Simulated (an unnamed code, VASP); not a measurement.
# SnS2 in two plane-wave programs, part 3 of 3

Aim: how closely do two programs agree when they are given the same cell, functional and k mesh? The cell is taken from a series of runs on this material, whose earlier steps may have relaxed, scaled, displaced or heated it; both programs get it as it stands.

VASP 6.6.1 and the unnamed code.

So far: VASP: zone-centre phonons, PBE, pair 1; the unnamed code: zone-centre phonons, PBE, pair 1; Differences; the unnamed code: zone-centre phonons, PBE, pair 2; VASP: zone-centre phonons, PBE, pair 2; Side by side.

## (8) the unnamed code: zone-centre phonons, PBE, pair 3

Level of this step: the unnamed code beside VASP: Kohn-Sham DFT, plane waves, PBE (unnamed code).

Second derivatives magnify differences that forces hide, and they need a tight electronic threshold.

The cell is taken from a series of runs on this material, whose earlier steps may have relaxed, scaled, displaced or heated it; both programs get it as it stands.

input.yaml

```yaml
crystal:
  lattice:
    - [3.6146835412, 0.0, 0.0]
    - [-1.8073417706, 3.0677996179, 0.0]
    - [0.0, 0.0, 30.0]
  atoms:
    - { symbol: Sn, position: [0.3326218045, 0.665243609, 0.3333333333] }
    - { symbol: S, position: [0.6670224311, 0.3340448622, 0.3873152224] }
    - { symbol: S, position: [0.6670224311, 0.3340448622, 0.2793514442] }
  periodic: [true, true, false]
kpoints:
  mp_grid: { grid: [9, 9, 1] }
hamiltonian:
  xc: pbe
  pseudopotentials: { kind: paw, paw: { folder: soft_1 } }
scf:
  occupations: { method: fixed }
output:
  eigenvalues: true
phonons:
  method: dfpt
```

Started as:

```console
$ dft run input.yaml --threads 4 --pin off --max-ram 16384MiB --backend cpu --events-out ev --progress --plain --runs-dir out
```

Numbers of over 12 decimals in the logs are rounded to 6 here.

Output:

```text
[...]
Crystal: 3 atoms, lattice volume = 332.674 Å³
Basis set: ecut = 420 eV, 6417 PW (Γ), exchange–correlation on 60×60×432 points (8 copies of the dense FFT grid, shifted against one another)
Bands: 17, of which v1, the nominal top of the filled ones, is band 13 counted from 1 (12 counted from 0)
Symmetry: 4 space group operations
k-points: 25 of 81 (irreducible under 2 space group operations, time reversal used)
[...]
k-point 2: bands = [... 9 lower, -8.4393, -7.9241, -7.3322, -6.7086, -4.4666, -2.5740, -0.6938, -0.6233]
  k-point 24: bands = [... 9 lower, -9.6924, -9.6848, -7.7283, -6.8559, -4.5328, -2.7601, -0.6273, 0.0694]
  ° read free of the cell's end (the report's vacuum.weakly_bound_levels)
[...]
ASR residual: 6.147e-5 → 0.000e0 eV/Å²; symmetrization residual: 8.630e-6 eV/Å²
  ASR residual per site (eV/Å²): 6.15e-5 2.06e-5 2.06e-5
  Γ frequencies (cm⁻¹): -116.68 -107.49 0.00 0.00 0.00 187.38 192.17 342.88 352.50
[...]
[key lines of the parts left out:]
SCF converged after 10 iterations
Free energy (F): -7828.687724 eV
Fermi energy:    -6.294146 eV
```

It took 34 s on 4 threads of Arm Neoverse V1, shared host; peak memory 1.1 GiB.

## (9) VASP: zone-centre phonons, PBE, pair 3

The same cell, functional and mesh now go to VASP, with its own data sets.

INCAR

```
SYSTEM = SnS2
PREC = Accurate
ENCUT = 500
EDIFF = 1E-08
NELM = 120
ISMEAR = 0
SIGMA = 0.01
LREAL = .FALSE.
ALGO = Normal
GGA = PE
NBANDS = 19
LORBIT = 11
LWAVE = .FALSE.
LCHARG = .FALSE.
ISIF = 2
LDIPOL = .TRUE.
IDIPOL = 3
DIPOL = 0.5 0.5 0.333
LVHAR = .TRUE.
IBRION = 8
LASPH = .TRUE.
GGA_COMPAT = .FALSE.
EFERMI = MIDGAP
NELMDL = -8
KPAR = 2
```

POSCAR

```
SnS2
1.0
    3.6146835412      0.0000000000      0.0000000000
   -1.8073417706      3.0677996179      0.0000000000
    0.0000000000      0.0000000000     30.0000000000
Sn S
1 2
Direct
    0.3326218045      0.6652436090      0.3333333333
    0.6670224311      0.3340448622      0.3873152224
    0.6670224311      0.3340448622      0.2793514442
```

KPOINTS

```
Automatic mesh
0
Gamma
9 9 1
0 0 0
```

The projector-augmented-wave data sets are Sn_d and S (PBE family, release 64).

Started as:

```console
$ mpirun -np 2 vasp_std
```

Output:

```text
[... set-up lines as in an earlier step ...]
 entering main loop
       N       E                     dE             d eps       ncg     rms          rms(c)
DAV:   1     0.183608631276E+03    0.18361E+03   -0.10602E+04  1150   0.102E+03
DAV:   2     0.107502598326E+02   -0.17286E+03   -0.16797E+03  1295   0.223E+02
DAV:   3    -0.121995825753E+02   -0.22950E+02   -0.22845E+02  1153   0.935E+01
DAV:   4    -0.129668510276E+02   -0.76727E+00   -0.76627E+00  1440   0.207E+01
[...]
DAV:  26    -0.123430869979E+02   -0.71048E-07   -0.13543E-10   958   0.691E-05    0.797E-05
DAV:  27    -0.123430870199E+02   -0.21992E-07    0.19363E-10   938   0.615E-05    0.196E-05
DAV:  28    -0.123430870279E+02   -0.80390E-08    0.26449E-10   804   0.351E-05
   1 F= -.12343087E+02 E0= -.12343087E+02  d E =0.000000E+00
 Linear response reoptimize wavefunctions to high precision
DAV:   1    -0.123430870323E+02   -0.43360E-08    0.25808E-10   979   0.241E-05
DAV:   2    -0.123430870323E+02    0.10914E-10    0.28096E-10   782   0.923E-06
 Linear response DOF=           6
 Linear response progress:
[...]
RMM:   8    -0.100570658218E+00   -0.59009E-05   -0.31948E-08  1884   0.105E-03    0.232E-04
RMM:   9    -0.100570091095E+00    0.56712E-06   -0.67027E-08  2063   0.284E-04    0.759E-05
RMM:  10    -0.100570100682E+00   -0.95874E-08   -0.25849E-08  1979   0.115E-04    0.160E-05
 first order change of Fermi-energy   0.80216E-01
 force on displaced ion       2 direction 2 :  -0.000  -0.681  -0.128
 Linear response progress:
  Degree of freedom:   6/  6
       N       E                     dE             d eps       ncg     rms          rms(c)
RMM:   1    -0.168999350350E+00   -0.16900E+00   -0.10351E-01  2280   0.220E+00
RMM:   2    -0.136819292371E+00    0.32180E-01   -0.16301E-02  1968   0.680E-01    0.265E-01
RMM:   3    -0.134810117787E+00    0.20092E-02   -0.54405E-03  1791   0.282E-01    0.152E-01
RMM:   4    -0.134272428003E+00    0.53769E-03   -0.68144E-04  1830   0.126E-01    0.545E-02
[...]
RMM:  23    -0.134818459189E+00   -0.62147E-07   -0.10486E-08  1770   0.805E-06    0.321E-07
RMM:  24    -0.134818473325E+00   -0.14136E-07    0.18559E-09  1540   0.530E-06    0.180E-07
RMM:  25    -0.134818480649E+00   -0.73238E-08   -0.11660E-08  1491   0.516E-06    0.129E-07
 first order change of Fermi-energy   0.27131E+00
 force on displaced ion       2 direction 3 :   0.000  -0.138 -13.312
 Linear response finished
```

From OUTCAR (step 9):

```text
  Total        0.2848901      1.2583102     -0.0601049      0.0000000      0.0000000      0.0000000
  in kB        1.3720482      6.0600997     -0.2894687      0.0000000      0.0000000      0.0000000
  external PRESSURE =       2.3808931 kB  Pullay stress =       0.0000000 kB

 POSITION                                       TOTAL-FORCE (eV/Angst)
 -----------------------------------------------------------------------------------
      0.00000      2.04083     10.00000         0.000000      0.000822      0.000000
      1.80734      1.02478     11.61946        -0.000000     -0.000411     -0.010664
      1.80734      1.02478      8.38054        -0.000000     -0.000411      0.010664
 -----------------------------------------------------------------------------------
    total drift:                               -0.000000      0.000407      0.000053

[... 1 part as in an earlier step ...]

[... 1 further part left out ...]
```

## (10) Comparison

Compared:

```tsv
quantity	unnamed code	VASP	difference
frequency 3 of the sorted lists (cm⁻¹)	0.0	-55.3	+55.3
```

That frequency is where the two lists differ most. Here are all the zone-centre modes by rising frequency (cm⁻¹; imaginary ones negative). Three are rigid translations and should lie at zero:

```tsv
program	modes
unnamed code	-116.7, -107.5, 0.0, 0.0, 0.0, 187.4, 192.2, 342.9, 352.5
VASP	-118.7, -110.4, -55.3, -0.2, -0.1, 186.5, 191.1, 352.3, 361.0
```

Not compared: the zone-centre modes one by one (VASP has an acoustic mode far from zero). Where the cell holds vacuum, a pressure given here is an average over it and none of the material.

## (11) Outcome

| Quantity | Value |
| --- | --- |
| difference in frequency 3 of the sorted lists (zone-centre phonons, PBE, pair 1) | 55 cm⁻¹ |
| difference in frequency 3 of the sorted lists (zone-centre phonons, PBE, pair 2) | 55 cm⁻¹ |
| difference in frequency 3 of the sorted lists (zone-centre phonons, PBE, pair 3) | 55 cm⁻¹ |

What this shows: The difference in frequency 3 of the sorted lists is 55 cm⁻¹ (zone-centre phonons, PBE, pair 1). What causes the difference of the zone-centre phonons, PBE, pair 1 pair stays open here. What causes the difference of the zone-centre phonons, PBE, pair 2 pair stays open here. What causes the difference of the zone-centre phonons, PBE, pair 3 pair stays open here. 1 further pair of this series is not shown here. Such differences can come from data sets, numerical settings and the points named under the comparisons, not from the functional's error against experiment.

## Going back: the dipole correction in a response run

Step 2, named below, is in an earlier part.

The input of VASP's phonon run in step 2 combines linear response (IBRION = 8) with the dipole correction (LDIPOL). VASP doesn't warn of that, but in this version the combination can spoil the modes that move atoms along the normal. The modes show it: a free slab can be moved in any direction at no cost, so three of them must be zero, yet only two lie within 10 cm⁻¹ of zero.

The rerun leaves the dipole correction out. Changes to INCAR:

```diff
-LDIPOL = .TRUE.
-IDIPOL = 3
-DIPOL = 0.5 0.5 0.333
-LVHAR = .TRUE.
-KPAR = 2
+KPAR = 4
```

KPAR shares the k points among the ranks. The runs side by side:

| run | LDIPOL |
| --- | --- |
| first run | on |
| rerun | off |
| finite displacements | on |

The modes in cm⁻¹, with imaginary ones negative and each column sorted, so that a row need not be the same vibration throughout:

| no. | first run | rerun | finite displacements | unnamed code, unchanged |
| --- | --- | --- | --- | --- |
| 1 | -114.4 | -114.4 | -114.4 | -112.0 |
| 2 | -114.4 | -114.4 | -114.4 | -112.0 |
| 3 | -55.4 | -0.2 | -0.1 | 0.0 |
| 4 | -0.2 | -0.2 | -0.1 | 0.0 |
| 5 | -0.2 | -0.2 | -0.1 | 0.0 |
| 6 | 189.0 | 189.0 | 189.0 | 189.9 |
| 7 | 189.0 | 189.0 | 189.0 | 189.9 |
| 8 | 352.4 | 342.9 | 343.6 | 342.9 |
| 9 | 361.1 | 352.3 | 352.2 | 352.5 |

Finite displacements (IBRION = 6) are an independent check, and do work with the dipole correction. Row by row, the rerun and that check differ by at most 0.7 cm⁻¹. The first run was on 2 MPI ranks of Intel Xeon 6975P-C (Granite Rapids), shared host. The new runs used another build of VASP 6.6.1, on 4 MPI ranks of AMD EPYC (Zen 4) in a virtual machine, shared host.

Other runs of this study shared this setting, and were rerun too (modes are numbered from the lowest):

| run | quantity | first | rerun |
| --- | --- | --- | --- |
| PBE phonon run, first cell vector 3.542 Å | mode 3 (cm⁻¹) | -55.3 | -0.2 |
|  | mode 8 (cm⁻¹) | 352.3 | 342.8 |
| PBE phonon run, first cell vector 3.615 Å (step 9) | mode 3 (cm⁻¹) | -55.3 | -0.2 |
|  | mode 8 (cm⁻¹) | 352.3 | 342.8 |

Row by row, the first run and the rerun differ most at no. 3 (-55.4 against -0.2 cm⁻¹), no. 8 (352.4 against 342.9 cm⁻¹) and no. 9 (361.1 against 352.3 cm⁻¹). Row by row, the rerun and the unnamed code differ by at most 2.4 cm⁻¹. The new values replace the first ones. The other numbers above are still those of the first settings.

[Lines on the potential files, build, host, timing and source positions are cut from VASP's logs without a mark.]

[Logs are printed without paths, hosts, clocks, repeated set-up lines and the standing remarks that a program may print on its own settings, such as how far it seeks lower states.]

[Hosts, paths, dates, database ids (printed as entryN), source tags and the programs' standing remarks are cut or masked in the printed files.]

[VASP runs that did not converge can be left out without a line of their own.]
